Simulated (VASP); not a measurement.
# C (R-3m): band edges, masses and strain, part 4 of 7 (continued)

The runs below take C at its given cell and follow the band edges through several levels. The start is a cell from a database of measured crystal structures.

VASP 6.6.1, plane waves and PAW; the level of theory is named at each step.

So far, least gap on mesh and path (eV): step 3 (bands on a dense mesh) 0.0547; step 5 (k-mesh 14×14×14, points per path segment 16) 0.143; step 7 (k-mesh 14×14×14, points per path segment 16, strain hydrostatic …) 0.152.

The database entry behind the starting cell is an old determination (1942), so it need not match the best structure at ambient conditions.

## Step 12: Strained cell, atoms relaxed, strain along x 0.5 %

Edit INCAR of step 11 so:

```diff
@@ -10,3 +10,3 @@
 GGA = PS
-NBANDS = 16
+NBANDS = 10
 LORBIT = 11
@@ -15,2 +15,5 @@
 KPAR = 4
+IBRION = 2
+NSW = 30
 ISIF = 2
+EDIFFG = -0.003
```

POSCAR

```
C
1.0
    1.2341690103      0.7090027960      3.3470110000
   -1.2341690103      0.7090027960      3.3470110000
    0.0000000000     -1.4180055920      3.3470110000
C
2
Direct
    0.8333786710      0.8333786710      0.8333786710
    0.1666213290      0.1666213290      0.1666213290
```

KPOINTS is that of step 11.

Run with:

```console
mpirun -np 4 vasp_std
```

The log of the run:

```text
[... set-up lines as in an earlier step ...]
 entering main loop
       N       E                     dE             d eps       ncg     rms          rms(c)
DAV:   1     0.485751838148E+01    0.48575E+01   -0.46494E+03 15416   0.733E+02
DAV:   2    -0.198908326629E+02   -0.24748E+02   -0.23328E+02 20160   0.132E+02
DAV:   3    -0.204571183343E+02   -0.56629E+00   -0.56522E+00 18526   0.176E+01
DAV:   4    -0.204592404534E+02   -0.21221E-02   -0.21218E-02 18196   0.126E+00
[...]
DAV:   9    -0.192816002995E+02    0.18721E-03   -0.48315E-04 17482   0.148E-01    0.576E-02
DAV:  10    -0.192816469625E+02   -0.46663E-04   -0.10828E-04 16516   0.750E-02    0.263E-02
DAV:  11    -0.192816460668E+02    0.89572E-06   -0.50636E-06 18230   0.137E-02
   1 F= -.19281646E+02 E0= -.19281646E+02  d E =-.192816E+02
[...]
N       E                     dE             d eps       ncg     rms          rms(c)
DAV:   1    -0.192810095047E+02    0.63746E-03   -0.58242E-02 15328   0.188E+00    0.602E-02
DAV:   2    -0.192809677233E+02    0.41781E-04   -0.39975E-04 17398   0.187E-01    0.332E-02
DAV:   3    -0.192809394627E+02    0.28261E-04   -0.82393E-05 18344   0.750E-02    0.309E-03
DAV:   4    -0.192809397625E+02   -0.29978E-06   -0.44941E-06 16454   0.186E-02
   2 F= -.19280940E+02 E0= -.19280940E+02  d E =0.706304E-03
 trial-energy change:    0.000706  1 .order    0.000703   -0.000423    0.001830
 step:   0.1879(harm=  0.1879)  dis= 0.00060  next Energy=   -19.281686 (dE=-0.398E-04)
[...]
N       E                     dE             d eps       ncg     rms          rms(c)
DAV:   1    -0.192817322574E+02   -0.79279E-03   -0.38366E-02 15300   0.153E+00    0.488E-02
DAV:   2    -0.192817040128E+02    0.28245E-04   -0.26068E-04 17400   0.151E-01    0.267E-02
DAV:   3    -0.192816854243E+02    0.18588E-04   -0.54417E-05 18340   0.610E-02    0.245E-03
DAV:   4    -0.192816856309E+02   -0.20663E-06   -0.29437E-06 16042   0.151E-02
   3 F= -.19281686E+02 E0= -.19281686E+02  d E =-.395641E-04
[...]
reached required accuracy - stopping structural energy minimisation
```

Wall time 80 s (4 MPI ranks); peak memory 0.76 GiB; 5.3 min of CPU time.

From OUTCAR (step 12):

```text
  Total       -0.3088957      0.1669018      0.1553776      0.0000000     -0.0002447      0.0000000
  in kB      -28.1638128     15.2174066     14.1666733      0.0000000     -0.0223151      0.0000000
  external PRESSURE =       0.4067557 kB  Pullay stress =       0.0000000 kB

 POSITION                                       TOTAL-FORCE (eV/Angst)
 -----------------------------------------------------------------------------------
      0.00000     -0.00060      8.36798         0.000000      0.000460     -0.000296
      0.00000      0.00060      1.67305         0.000000     -0.000460      0.000296
 -----------------------------------------------------------------------------------
    total drift:                               -0.000000      0.000000     -0.000000

  FREE ENERGIE OF THE ION-ELECTRON SYSTEM (eV)
  ---------------------------------------------------
  free  energy   TOTEN  =       -19.2816856309 eV

  energy  without entropy=      -19.2816856309  energy(sigma->0) =      -19.28168563

[... 2 parts as in an earlier step ...]

[... 2 further parts left out ...]
[key lines of the parts left out:]
E-fermi :   4.5694
```

No atom moved by 0.005 Å in the relaxation.

## Step 13: Bands of the strained cell, strain along x 0.5 %

Edit INCAR of step 12 so:

```diff
@@ -10,3 +10,3 @@
 GGA = PS
-NBANDS = 10
+NBANDS = 16
 LORBIT = 11
@@ -15,5 +15,2 @@
 KPAR = 4
-IBRION = 2
-NSW = 30
 ISIF = 2
-EDIFFG = -0.003
```

POSCAR

```
C
1.0
    1.2341690103      0.7090027960      3.3470110000
   -1.2341690103      0.7090027960      3.3470110000
    0.0000000000     -1.4180055920      3.3470110000
C
2
Direct
    0.8332372044      0.8332372044      0.8336605517
    0.1667627956      0.1667627956      0.1663394483
```

KPOINTS is that of step 12.

KPOINTS_OPT

```
Line mode
16
Line-mode
Reciprocal
  0.00000000   0.00000000   0.00000000 GAMMA
 -0.50000000  -0.50000000  -1.00000000 Y

 -0.50000000  -0.50000000  -1.00000000 Y
 -0.69658176  -0.69658176  -1.10683648 F

 -0.69658176  -0.69658176  -1.10683648 F
  0.00000000   0.00000000  -0.50000000 L

  0.00000000   0.00000000  -0.50000000 L
  0.19604624  -0.19604624  -0.50000000 I

  0.80395376   0.19604624   0.50000000 I1
  0.50000000   0.50000000   0.50000000 Z

  0.50000000   0.50000000   0.50000000 Z
  0.69658176   0.69658176   0.10683648 F1

 -0.50000000  -0.50000000  -1.00000000 Y
 -0.39459873  -0.60540127  -1.00000000 X1

  0.39459873  -0.39459873   0.00000000 X
  0.00000000   0.00000000   0.00000000 GAMMA

  0.00000000   0.00000000   0.00000000 GAMMA
  0.00000000  -0.50000000  -0.50000000 N

  0.50000000   0.00000000   0.00000000 M
  0.00000000   0.00000000   0.00000000 GAMMA
```

Run with:

```console
mpirun -np 4 vasp_std
```

The log of the run:

```text
[... set-up lines as in an earlier step ...]
 entering main loop
       N       E                     dE             d eps       ncg     rms          rms(c)
DAV:   1     0.565370013131E+01    0.56537E+01   -0.41766E+03 24288   0.456E+02
DAV:   2    -0.199772637322E+02   -0.25631E+02   -0.24595E+02 32128   0.111E+02
DAV:   3    -0.204581831821E+02   -0.48092E+00   -0.48058E+00 26928   0.118E+01
DAV:   4    -0.204592097893E+02   -0.10266E-02   -0.10266E-02 31264   0.690E-01
[...]
DAV:   9    -0.192816377313E+02    0.52975E-03   -0.98889E-04 28912   0.146E-01    0.434E-02
DAV:  10    -0.192816848887E+02   -0.47157E-04   -0.74464E-05 29688   0.468E-02    0.170E-02
DAV:  11    -0.192816855286E+02   -0.63985E-06   -0.18836E-06 29832   0.593E-03
   1 F= -.19281686E+02 E0= -.19281686E+02  d E =-.656484E-19
 Start KPOINTS_OPT (optional k-point list driver)
k-point batch [1-160\160]
       N       E                     dE             ncg
DAV:   1     0.317438080126E+04   -0.53220E+05     5192
DAV:   2    -0.844227834665E+03   -0.40186E+04     6992
DAV:   3    -0.918884608223E+03   -0.74657E+02     5624
DAV:   4    -0.919010380295E+03   -0.12577E+00     6712
DAV:   5    -0.919010656240E+03   -0.27594E-03     5624
DAV:   6    -0.919010656963E+03   -0.72347E-06     5760
```

Wall time 74 s (4 MPI ranks); peak memory 1.4 GiB.

OUTCAR, selected parts (step 13):

```text
  Total       -0.3097378      0.1659436      0.1552705      0.0000000     -0.0002464      0.0000000
  in kB      -28.2405973     15.1300410     14.1569085      0.0000000     -0.0224691      0.0000000
  external PRESSURE =       0.3487841 kB  Pullay stress =       0.0000000 kB

 POSITION                                       TOTAL-FORCE (eV/Angst)
 -----------------------------------------------------------------------------------
      0.00000     -0.00060      8.36798         0.000000      0.000436     -0.000315
      0.00000      0.00060      1.67305         0.000000     -0.000436      0.000315
 -----------------------------------------------------------------------------------
    total drift:                                0.000000     -0.000000      0.000000

  FREE ENERGIE OF THE ION-ELECTRON SYSTEM (eV)
  ---------------------------------------------------
  free  energy   TOTEN  =       -19.2816855286 eV

  energy  without entropy=      -19.2816855286  energy(sigma->0) =      -19.28168553

[... 2 parts as in an earlier step ...]

[... 1 further part left out ...]
[key lines of the parts left out:]
E-fermi :   4.5170
```

The run ends at a pressure of 0.03 GPa, with forces up to 5.4e-4 eV/Å.

## Step 14: Strained cell, atoms relaxed

Edit INCAR of step 13 so:

```diff
@@ -10,3 +10,3 @@
 GGA = PS
-NBANDS = 16
+NBANDS = 10
 LORBIT = 11
@@ -15,2 +15,5 @@
 KPAR = 4
+IBRION = 2
+NSW = 30
 ISIF = 2
+EDIFFG = -0.003
```

POSCAR

```
C
1.0
    1.2280288660      0.7054577820      3.3470110000
   -1.2280288660      0.7054577820      3.3470110000
    0.0000000000     -1.4109155640      3.3470110000
C
2
Direct
    0.8333786710      0.8333786710      0.8333786710
    0.1666213290      0.1666213290      0.1666213290
```

KPOINTS is that of step 13.

Run with:

```console
mpirun -np 4 vasp_std
```

The log of the run:

```text
[... set-up lines as in an earlier step ...]
 entering main loop
       N       E                     dE             d eps       ncg     rms          rms(c)
DAV:   1     0.505002996169E+01    0.50500E+01   -0.46461E+03 15386   0.731E+02
DAV:   2    -0.199404251975E+02   -0.24990E+02   -0.23488E+02 20184   0.133E+02
DAV:   3    -0.205112853789E+02   -0.57086E+00   -0.56976E+00 18506   0.177E+01
DAV:   4    -0.205133996122E+02   -0.21142E-02   -0.21139E-02 18018   0.127E+00
[...]
DAV:   9    -0.192786946976E+02    0.21177E-03   -0.52789E-04 17430   0.154E-01    0.599E-02
DAV:  10    -0.192787417252E+02   -0.47028E-04   -0.11694E-04 16544   0.780E-02    0.277E-02
DAV:  11    -0.192787408456E+02    0.87963E-06   -0.54927E-06 18134   0.144E-02
   1 F= -.19278741E+02 E0= -.19278741E+02  d E =-.192787E+02
[...]
N       E                     dE             d eps       ncg     rms          rms(c)
DAV:   1    -0.192779152649E+02    0.82646E-03   -0.71821E-02 15328   0.209E+00    0.681E-02
DAV:   2    -0.192778599206E+02    0.55344E-04   -0.49517E-04 17396   0.209E-01    0.375E-02
DAV:   3    -0.192778237208E+02    0.36200E-04   -0.10539E-04 18256   0.850E-02    0.346E-03
DAV:   4    -0.192778240988E+02   -0.37804E-06   -0.56602E-06 16582   0.209E-02
   2 F= -.19277824E+02 E0= -.19277824E+02  d E =0.916747E-03
 trial-energy change:    0.000917  1 .order    0.000912   -0.000519    0.002343
 step:   0.1799(harm=  0.1813)  dis= 0.00064  next Energy=   -19.278787 (dE=-0.466E-04)
[...]
N       E                     dE             d eps       ncg     rms          rms(c)
DAV:   1    -0.192788497128E+02   -0.10260E-02   -0.48241E-02 15308   0.171E+00    0.558E-02
DAV:   2    -0.192788115791E+02    0.38134E-04   -0.32913E-04 17346   0.170E-01    0.305E-02
DAV:   3    -0.192787873030E+02    0.24276E-04   -0.71017E-05 18274   0.698E-02    0.277E-03
DAV:   4    -0.192787875683E+02   -0.26524E-06   -0.37826E-06 16358   0.172E-02
   3 F= -.19278788E+02 E0= -.19278788E+02  d E =-.467227E-04
[...]
reached required accuracy - stopping structural energy minimisation
```

Run time: 65 s. Hardware: 4 MPI ranks; peak memory 0.8 GiB; 4.3 min of CPU time.

Parts of OUTCAR (step 14):

```text
  Total        0.3856291      0.8670317      0.1522394      0.0000000     -0.0002485      0.0000000
  in kB       35.5134130     79.8468066     14.0200570      0.0000000     -0.0228852      0.0000000
  external PRESSURE =      43.1267589 kB  Pullay stress =       0.0000000 kB

 POSITION                                       TOTAL-FORCE (eV/Angst)
 -----------------------------------------------------------------------------------
      0.00000     -0.00064      8.36797         0.000000      0.000029     -0.000773
      0.00000      0.00064      1.67306         0.000000     -0.000029      0.000773
 -----------------------------------------------------------------------------------
    total drift:                               -0.000000      0.000000     -0.000000

  FREE ENERGIE OF THE ION-ELECTRON SYSTEM (eV)
  ---------------------------------------------------
  free  energy   TOTEN  =       -19.2787875683 eV

  energy  without entropy=      -19.2787875683  energy(sigma->0) =      -19.27878757

[... 2 parts as in an earlier step ...]

[... 2 further parts left out ...]
[key lines of the parts left out:]
E-fermi :   4.6869
```

## A check: a gap that belongs to the k mesh

Step 11, named below, is in an earlier part.

The gap of the band run in step 11 is read on a 14×14×14 mesh and the further points of KPOINTS_OPT. A mesh only samples the bands, so where they touch or overlap between its points it shows a gap that is too wide, or isn't there at all.

The rerun has a denser mesh, with multiples of six so that it holds the zone's halves and thirds. Changes to INCAR:

```diff
-KPAR = 4
```

KPOINTS:

```
Automatic mesh
0
Gamma
66 66 66
0 0 0
```

The runs of the test:

| run | k mesh | gap (eV) | wall time |
| --- | --- | --- | --- |
| first run | 14×14×14 | 0.109 | 83 s |
| the same again | 14×14×14 | 0.109 | 21 s (on 16 ranks) |
| test | 24×24×24 | 0.109 | 90 s (on 16 ranks) |
| test | 42×42×42 | 0.063 | 25 min (on 16 ranks) |
| rerun | 66×66×66 | 0.076 | 79 min |

The first run was on 4 MPI ranks of AMD EPYC 7R43 (Zen 3), shared host. The new runs used another build of VASP 6.6.1, and the rerun was on 4 MPI ranks of AMD EPYC (Zen 3) in a virtual machine, shared host.

The same test was made on these other runs of the study (* still moving at the end of its series):

| run | quantity | first | rerun | wall time, on various hosts |
| --- | --- | --- | --- | --- |
| PBEsol band run, 14×14×14 mesh, first cell vector 3.635 Å, rerun on 66×66×66 | gap (eV) | 0.143 | 0.110* | 37 s (4 ranks) → 30 min (16 ranks) |
| PBEsol band run, 14×14×14 mesh, first cell vector 3.617 Å, rerun on 66×66×66 | gap (eV) | 0.152 | 0.111* | 37 s (4 ranks) → 31 min (16 ranks) |
| PBEsol band run, 14×14×14 mesh, first cell vector 3.637 Å (step 13), rerun on 66×66×66 | gap (eV) | 0.178 | 0.094* | 74 s (4 ranks) → 80 min (4 ranks) |
| PBEsol band run, 14×14×14 mesh, first cell vector 3.634 Å, rerun on 66×66×66 | gap (eV) | 0.152 | 0.109* | 67 s (4 ranks) → 61 min (4 ranks) |

The gap goes from 0.109 to 0.076 eV (-30.5 %).

The new values don't simply replace the first ones:

- PBEsol band run, 14×14×14 mesh, first cell vector 3.635 Å; PBEsol band run, 14×14×14 mesh, first cell vector 3.617 Å; PBEsol band run, 14×14×14 mesh, first cell vector 3.633 Å (step 11); PBEsol band run, 14×14×14 mesh, first cell vector 3.637 Å (step 13); PBEsol band run, 14×14×14 mesh, first cell vector 3.634 Å. The gap doesn't fall steadily, since each mesh samples other points. Every value is only an upper bound, and the bands may well touch.

## Going back: a gap that belongs to the k points

Step 11, named below, is in an earlier part.

The gap of the band run in step 11 is read on a 14×14×14 mesh and some extra points. That only samples the bands. Where the band edges lie between the points the gap comes out too wide, and bands that touch or cross can seem to have a gap. VASP doesn't warn of that.

Below, "first run" is the band run in step 11. The reruns are single points on the cell at which that run ended, with a narrow smearing, on meshes that are multiples of six and so hold the zone's halves and thirds. KPOINTS_OPT then adds 5×5×5 grids round the band edges found so far. The grids follow the edges, and get three times finer whenever they enclose them. Changes from the first run's INCAR to the rerun's:

```diff
-SIGMA = 0.02
+SIGMA = 0.01
-KPAR = 4
+KPAR = 2
```

KPAR sets how the ranks divide the work, and VASP may round the number of bands up to suit it. The runs side by side ("none" means an overlap, or a gap under 0.02 eV):

| run | k mesh | extra k points | gap (eV) | wall time |
| --- | --- | --- | --- | --- |
| first run | 14×14×14 | 160 | 0.109 | 83 s on 4 ranks |
| the same again | 14×14×14 | 160 | 0.109 | 46 s on 4 ranks |
| test | 24×24×24 | 0 | 0.565 | 2.7 min on 4 ranks |
| test | 30×30×30 | 0 | 0.357 | 5.1 min on 4 ranks |
| test | 30×30×30 | 125 | 0.109 | 7 min on 4 ranks |
| test | 30×30×30 | 125 | 0.071 | 7.2 min on 4 ranks |
| test | 30×30×30 | 125 | 0.059 | 6.2 min on 4 ranks |
| test | 30×30×30 | 125 | 0.059 | 12 min on 4 ranks |
| rerun | 30×30×30 | 125 | none | 7.4 min on 4 ranks |

The first run was on 4 MPI ranks of AMD EPYC 7R43 (Zen 3), shared host. The later ones used another build of VASP 6.6.1, on AMD EPYC (Zen 3 and Zen 4) in virtual machines on shared hosts, so their times compare only roughly.

The gap of 0.109 eV came from the sampling. With PBEsol, this cell of C has none above 0.02 eV: its bands overlap, touch or nearly touch, so at this level it is a metal or semimetal for practical purposes. Where the text above gives it a gap or calls it not metallic, that holds for the sampled points alone. Effective masses, band edges and slopes of the gap taken at those points don't describe real band edges. Any other gap in this study is an upper bound in the same way, and wasn't redone in this section.

(Part 4 of 7 ends here.)

[Lines on the potential files, build, host, timing and source positions are cut from VASP's logs without a mark.]

[Logs are printed without paths, hosts, clocks, repeated set-up lines and the standing remarks that a program may print on its own settings, such as how far it seeks lower states.]

[Hosts, paths, dates, database ids (printed as entryN), source tags and the programs' standing remarks are cut or masked in the printed files.]

[In band tables of VASP the shares of atoms and orbitals are scaled to a sum of 1 inside the atoms' spheres.]

[Gaps and slopes under strain along one axis are those of the sampled path and mesh points; where strain splits equal valleys, another of them can be the edge.]
